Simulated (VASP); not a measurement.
# CaSi2Se4 (P4/mmm) in VASP: a series of runs, part 2 of 2

VASP 6.6.1. The steps go on from the part before.

## Step 4: Relaxation of cell and atoms, PBE+D3(BJ)

This run uses another cell than the first one, of 15.00 Å³/atom, 0.675 times its volume.

INCAR

```
SYSTEM = CaSi2Se4
PREC = Accurate
ENCUT = 600
EDIFF = 1E-7
ISMEAR = 0
SIGMA = 0.1
LREAL = .False.
LASPH = .True.
NELM = 100
ALGO = Fast
ISIF = 3
LWAVE = .False.
LCHARG = .False.
GGA = PE
IVDW = 12
IBRION = 2
NSW = 90
EDIFFG = -0.04
```

KPOINTS

```
Automatic mesh
0
Gamma
  6 6 1
  0 0 0
```

POSCAR

```
CaSi2Se4
1.0
    2.5596408000      0.0000000000      0.0000000000
    0.0000000000      2.5596408000      0.0000000000
    0.0000000000      0.0000000000     16.0244726300
Ca Si Se
1 2 4
Direct
    0.5000000000      0.5000000000      0.0000000000
    0.0000000000      0.0000000000      0.7362930000
    0.0000000000      0.0000000000      0.2637070000
    0.0000000000      0.0000000000      0.8742988400
    0.0000000000      0.0000000000      0.5982871700
    0.0000000000      0.0000000000      0.4017128300
    0.0000000000      0.0000000000      0.1257011600
```

Potentials or basis: VASP PAW PBE potentials, release 64 (Ca_sv, Si, Se).

The run is started by

```sh
$ cat potpaw_PBE.64/Ca_sv/POTCAR potpaw_PBE.64/Si/POTCAR potpaw_PBE.64/Se/POTCAR > POTCAR
$ mpirun -np 1 vasp_std > vasp.out
```

OUTCAR:

```text
SYSTEM = CaSi2Se4
   PREC = Accurate
   ENCUT = 600
   EDIFF = 1E-7
   ISMEAR = 0
   LREAL = .False.
   LASPH = .True.
   NELM = 100
   ISIF = 3
   GGA = PE
   IVDW = 12
   IBRION = 2
   NSW = 90
   EDIFFG = -0.04
 IVDW          = 12

 ion  position               nearest neighbor table
   1  0.500  0.500  0.000-   4 2.71   7 2.71   4 2.71   7 2.71   4 2.71   7 2.71   4 2.71   7 2.71

   2  0.000  0.000  0.736-   5 2.21   4 2.21
   3  0.000  0.000  0.264-   6 2.21   7 2.21
   4  0.000  0.000  0.874-   2 2.21   1 2.71   1 2.71   1 2.71   1 2.71
   5  0.000  0.000  0.598-   2 2.21
   6  0.000  0.000  0.402-   3 2.21
   7  0.000  0.000  0.126-   3 2.21   1 2.71   1 2.71   1 2.71   1 2.71

  LATTYP: Found a simple tetragonal cell.
 ALAT       =     2.5596408000
 C/A-ratio  =     6.2604380388

  Lattice vectors:

 A1 = (   2.5596408000,   0.0000000000,   0.0000000000)
 A2 = (   0.0000000000,   2.5596408000,   0.0000000000)
 A3 = (   0.0000000000,   0.0000000000,  16.0244726300)

Analysis of symmetry for initial positions (statically):
=====================================================================
 Subroutine PRICEL returns:
 Original cell was already a primitive cell.
[... 169 lines left out ...]

------------------------ aborting loop because EDIFF is reached ----------------------------------------

 Edisp (eV)   -3.83428

 E8    (eV) :    -1.6396
[... 324 lines left out ...]
     24       6.0062      0.00000
     25       8.7182      0.00000

------------------------ aborting loop EDIFF was not reached (unconverged)  ----------------------------

 Edisp (eV)   -2.41976

 E8    (eV) :    -1.0312

  FORCE on cell =-STRESS in cart. coord.  units (eV):
  Direction    XX          YY          ZZ          XY          YZ          ZX
  --------------------------------------------------------------------------------------
  -------------------------------------------------------------------------------------
  Total      -3.26330    -3.26330   -20.65989     0.00000     0.00000    -0.00000
  in kB     -28.39844   -28.39844  -179.78982     0.00000     0.00000    -0.00000
  external pressure =      -78.86 kB  Pullay stress =        0.00 kB
[... 354 lines left out ...]
  FREE ENERGIE OF THE ION-ELECTRON SYSTEM (eV)
  ---------------------------------------------------
  free  energy   TOTEN  =       -28.3885236804 eV

  energy  without entropy=      -28.3616947391  energy(sigma->0) =      -28.37510921

[... ionic steps 4 to 16 ...]

--------------------------------------- Ionic step       17  -------------------------------------------

 number of electron      42.0000009 magnetization

------------------------ aborting loop because EDIFF is reached ----------------------------------------
[... 85 lines left out ...]
--------------------------------------- Ionic step       19  -------------------------------------------

 number of electron      42.0000012 magnetization

 Free energy of the ion-electron system (eV)
  ---------------------------------------------------
  ext. energy  EPLUGINS =         0.00000000
  ---------------------------------------------------
  free energy    TOTEN  =       -26.31193346 eV

  energy without entropy =      -26.28413055  energy(sigma->0) =      -26.29803201

 E-fermi :   4.6057     XC(G=0):  -9.7195

 val. band max:        4.5693976433   @ k =   0.3333   0.1667   0.0000
 cond. band min:       4.6374359573   @ k =   0.5000   0.1667   0.0000
 fundamental gap:      0.0680383140
 Fermi energy:         4.6057037364
[... 316 lines left out ...]
  FREE ENERGIE OF THE ION-ELECTRON SYSTEM (eV)
  ---------------------------------------------------
  free  energy   TOTEN  =       -29.1472171712 eV

  energy  without entropy=      -29.1194142649  energy(sigma->0) =      -29.13331572

 reached required accuracy - stopping structural energy minimisation
```

OSZICAR:

```text
N       E                     dE             d eps       ncg     rms          rms(c)
DAV:   1     0.317510723683E+03    0.31751E+03   -0.21598E+04   500   0.174E+03
DAV:   2     0.199710865628E+01   -0.31551E+03   -0.31152E+03   582   0.368E+02
DAV:   3    -0.240750469249E+02   -0.26072E+02   -0.25529E+02   879   0.839E+01
[... 438 lines left out ...]
RMM:   6    -0.263119323552E+02   -0.63682E-06   -0.17250E-05   619   0.164E-02    0.521E-03
RMM:   7    -0.263119331532E+02   -0.79800E-06   -0.43065E-06   593   0.845E-03    0.196E-03
RMM:   8    -0.263119332853E+02   -0.13212E-06   -0.16518E-06   528   0.513E-03    0.107E-03
RMM:   9    -0.263119334116E+02   -0.12628E-06   -0.48018E-07   386   0.294E-03    0.485E-04
RMM:  10    -0.263119334586E+02   -0.47043E-07   -0.26647E-07   367   0.210E-03
  19 F= -.29147217E+02 E0= -.29133316E+02  d E =-.292867E-02
```

It took 12 min on 1 thread of Intel Xeon Platinum 8488C (Sapphire Rapids), shared host; peak memory 0.25 GiB.

Results:

```yaml
Free_energy: -29.1472 eV
Relaxed_volume: 22.16 Å³/atom
Relaxed_cell: a = 2.924 Å, b = 2.924 Å, c = 18.144 Å, α = 90.00°, β = 90.00°, γ = 90.00°
Space_group_after_relaxing_to_0.05_Å: P4/mmm (No. 123)
Energy_gained_by_relaxing: 757.5 meV/atom
Ionic_steps: 19
Pressure_after_relaxing: 0.0 GPa
Largest_force_after_relaxing: 0.024 eV/Å
Dispersion_energy_per_atom: -0.405 eV
```

Forces in eV/Å, atoms in the order of the input:
```
Ca   0.000  0.000  0.000
Si   0.000  0.000 -0.010
Si   0.000  0.000  0.010
Se   0.000  0.000  0.012
Se   0.000  0.000 -0.024
Se   0.000  0.000  0.024
Se   0.000  0.000 -0.012
```

Step by step:
| step | energy change (eV) | largest force (eV/Å) | pressure (GPa) | volume (Å³) |
| --- | --- | --- | --- | --- |
| 1 | 0.0000 | 2.7795 | 45.64 | 104.99 |
| 2 | -2.0630 | 1.0781 | -7.89 | 184.11 |
| 3 | -4.5439 | 0.9165 | 3.95 | 140.21 |
| 4 | -4.7769 | 1.1606 | 1.90 | 150.39 |
| 5 | -4.6748 | 0.9755 | -4.21 | 159.21 |
| 6 | -4.7878 | 1.0890 | -0.28 | 152.76 |
| 7 | -4.8257 | 1.1196 | 0.64 | 151.68 |
| 8 | -5.0791 | 0.9338 | -0.87 | 153.43 |
| 9 | -5.2318 | 0.5491 | -1.24 | 155.16 |
| 10 | -5.1523 | 0.5894 | 0.69 | 158.39 |
| 11 | -5.2650 | 0.2450 | -0.94 | 156.33 |
| 12 | -5.2779 | 0.1305 | 0.73 | 152.87 |
| 13 | -5.2792 | 0.1012 | 0.31 | 153.66 |
| 14 | -5.2907 | 0.0847 | 0.26 | 153.54 |
| 15 | -5.2933 | 0.1408 | 0.24 | 153.45 |
| 16 | -5.2979 | 0.1268 | -0.09 | 154.42 |
| 17 | -5.2997 | 0.1119 | -0.41 | 155.50 |
| 18 | -5.3022 | 0.0483 | -0.17 | 155.25 |
| 19 | -5.3026 | 0.0241 | -0.03 | 155.12 |

Final structure:
```cif
data_structure
_symmetry_space_group_name_H-M 'P 1'
_symmetry_Int_Tables_number 1
_cell_length_a 2.9239
_cell_length_b 2.9239
_cell_length_c 18.1440
_cell_angle_alpha 90.000
_cell_angle_beta 90.000
_cell_angle_gamma 90.000
_cell_volume 155.12
loop_
_atom_site_label
_atom_site_type_symbol
_atom_site_fract_x
_atom_site_fract_y
_atom_site_fract_z
_atom_site_occupancy
Ca1 Ca 0.50000 0.50000 0.00000 1
Si1 Si 0.00000 0.00000 0.72791 1
Si2 Si 0.00000 0.00000 0.27209 1
Se1 Se 0.00000 0.00000 0.88711 1
Se2 Se 0.00000 0.00000 0.59530 1
Se3 Se 0.00000 0.00000 0.40470 1
Se4 Se 0.00000 0.00000 0.11289 1
```

Caveat: the k mesh is coarse (spacing up to 0.41 Å⁻¹), so the values aren't converged; the volume moved by over 15 % at a fixed basis, so the end points are rough; the bands computed are all filled at some k points, so no gap is given.

## Step 5: The runs side by side

| task | cell | k mesh | cutoff (eV) | mesh quality | gap on the mesh (eV) | pressure (GPa) | largest force (eV/Å) |
| --- | --- | --- | --- | --- | --- | --- | --- |
| single point | P4/mmm, 22.22 Å³/atom | 12 × 12 × 2 | 520 | not flagged | none | 0.1 | 0.03 |
| single point | P4/mmm, 22.21 Å³/atom | 6 × 6 × 1 | 520 | not flagged | none | -0.1 | 0.04 |
| relaxation of cell and atoms | relaxed | 6 × 6 × 1 | 600 | coarse | - | 0.0 | 0.02 |

Alike in all rows: level PBE+D3(BJ); potentials or basis VASP PAW PBE potentials, release 64 (Ca_sv, Si, Se); no spin polarisation; smearing gaussian 0.1 eV.

Caveats: some runs use coarse meshes; pairwise dispersion overbinds metals, which lowers pressure and volume (some runs); the volume moved by over 15 % at a fixed basis, so the end points are rough (some runs); the bands computed are all filled at some k points, so no gap is given (some runs).

Absolute energies hang on the potentials; compare differences alone.

In VASP's log, the TOTEN of an electronic step leaves out the dispersion correction, which the final TOTEN includes.

Follow-up:

The output of the VASP run above holds a warning:

```
Your highest band is occupied at some k-points! Unless you are
performing a calculation for an insulator or semiconductor, without
unoccupied bands, you have included TOO FEW BANDS!! Please increase
the parameter NBANDS in file INCAR to ensure that the highest band
is unoccupied at all k-points. It is always recommended to include
a few unoccupied bands to accelerate the convergence of
molecular-dynamics runs (even for insulators or semiconductors),
since the presence of unoccupied bands improves wavefunction
prediction and helps to suppress 'band-crossings'.
```

With 25 bands the highest one wasn't always empty. A run without an empty band can't tell whether further states should be occupied, and if they should, its results are off.

The run was repeated with this line in the INCAR, and nothing else changed:

```
NBANDS = 35
```

The warning no longer appears.

|  | first run | second run |
| --- | --- | --- |
| energy per atom, σ → 0 (eV) | -4.1619 | -4.1619 |
| relaxed volume per atom (Å³) | 22.16 | 22.15 |
| relaxed length of the first cell vector (Å) | 2.924 | 2.923 |
| relaxed length of the third cell vector (Å) | 18.144 | 18.145 |

Here the values hardly move, which could only be known by checking.

Both runs used VASP 6.6.1, the later one in a build with local bug fixes. The second took 13 min on one core of an Intel Xeon Platinum 8375C, on a shared host.
